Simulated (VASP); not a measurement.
Crystal: TiSn.

```
Ti Sn
1.0
     6.35500   -0.05466    0.03161
    -3.22484    5.41136    0.01691
     0.02301    0.02750    4.51835
Ti Sn
4 4
Direct
  0.00805 0.03677 0.00330
  0.02405 0.49956 0.97678
  0.52672 0.03417 0.99198
  0.51715 0.50242 0.94063
  0.33483 0.19518 0.48763
  0.33451 0.68083 0.47234
  0.78264 0.15374 0.43040
  0.85332 0.65684 0.51824
```

The cell was built by a generator and needn't be a form met in nature.

| Quantity | Value |
| --- | --- |
| Program | VASP 6.6.1 |
| Task | relaxation of cell and atoms |
| Functional | PBE |
| Potentials or basis | VASP PAW PBE potentials, release 64 (Ti_sv, Sn_d) |
| Cutoff | 520 eV |
| k mesh | 4 × 4 × 5 |
| Occupations | gaussian, width 0.15 eV |
| Spin | no spin polarisation |

At the start: pressure 9.0 GPa; volume 19.32 Å³/atom.

How do energy, volume and symmetry change on relaxing?

Over 16 steps the energy falls by 217.2 meV/atom and the volume is 20.05 Å³/atom (+3.8 %); space group P-6m2 (No. 187, to 0.05 Å).

The path:
```
step  energy change (eV)  largest force (eV/Å)  pressure (GPa)  volume (Å³)
   1              0.0000                4.6465            8.95       154.58
   2             -0.9173                0.6360           -8.14       179.95
   3             -1.1886                1.1659           -3.93       170.44
   4             -1.5228                0.7486           -0.22       162.11
   5             -1.5541                0.6599            1.69       158.85
   6             -1.6417                0.4558            0.25       160.74
   7             -1.6534                0.4694           -0.41       161.71
   8             -1.6973                0.2946           -0.09       160.93
   9             -1.7181                0.2114            0.50       159.89
  10             -1.7267                0.1294           -0.58       161.59
  11             -1.7268                0.1435           -0.51       161.51
  12             -1.7342                0.1027            0.02       160.55
  13             -1.7346                0.1037            0.18       160.26
  14             -1.7367                0.0581           -0.06       160.68
  15             -1.7368                0.0461           -0.11       160.76
  16             -1.7373                0.0263            0.13       160.37
```

Final structure:
```cif
data_structure
_symmetry_space_group_name_H-M 'P 1'
_symmetry_Int_Tables_number 1
_cell_length_a 6.3349
_cell_length_b 6.3443
_cell_length_c 4.6092
_cell_angle_alpha 90.078
_cell_angle_beta 90.003
_cell_angle_gamma 120.031
_cell_volume 160.37
loop_
_atom_site_label
_atom_site_type_symbol
_atom_site_fract_x
_atom_site_fract_y
_atom_site_fract_z
_atom_site_occupancy
Ti1 Ti 0.00495 0.01005 0.97776 1
Ti2 Ti 0.00590 0.51180 0.97770 1
Ti3 Ti 0.50456 0.01096 0.97749 1
Ti4 Ti 0.50627 0.51159 0.97794 1
Sn1 Sn 0.33892 0.17954 0.47762 1
Sn2 Sn 0.34067 0.67927 0.47719 1
Sn3 Sn 0.83916 0.17802 0.47782 1
Sn4 Sn 0.84085 0.67829 0.47780 1
```

Time and hardware: the PBE cell relaxation behind this (8 atoms in its input) took 51 min (wall time) on 4 MPI ranks of Intel Xeon Platinum 8259CL (Skylake/Cascade Lake). Command: `mpirun -np 4 vasp_std > vasp.out`. The host was shared with other jobs, which can slow a run.

A closer look at the VASP input:

There is a warning in the output of the VASP run above:

```
You have a (more or less) 'small supercell' and for smaller cells
it is recommended to use the reciprocal-space projection scheme!
The real-space optimization is not efficient for small cells and it
is also less accurate ...
Therefore, set LREAL=.FALSE. in the INCAR file.
```

LREAL = Auto evaluates the projectors on a real-space grid. That approximation is meant to save time in large cells, and LREAL = .FALSE. avoids its error.

So the calculation was run again with this line in the INCAR, all else as before:

```
LREAL = .FALSE.
```

The warning no longer appears.

|  | first run | second run |
| --- | --- | --- |
| relaxed volume per atom (Å³) | 20.05 | 20.07 |
| relaxed length of the first cell vector (Å) | 6.335 | 6.338 |
| relaxed length of the second cell vector (Å) | 6.344 | 6.343 |
| relaxed length of the third cell vector (Å) | 4.609 | 4.612 |

Here the values hardly move, which could only be known by checking.

Both runs used VASP 6.6.1, the later one in a build with local bug fixes. The second took 112 min on one core of an Intel Xeon 6975P-C, on a shared host.
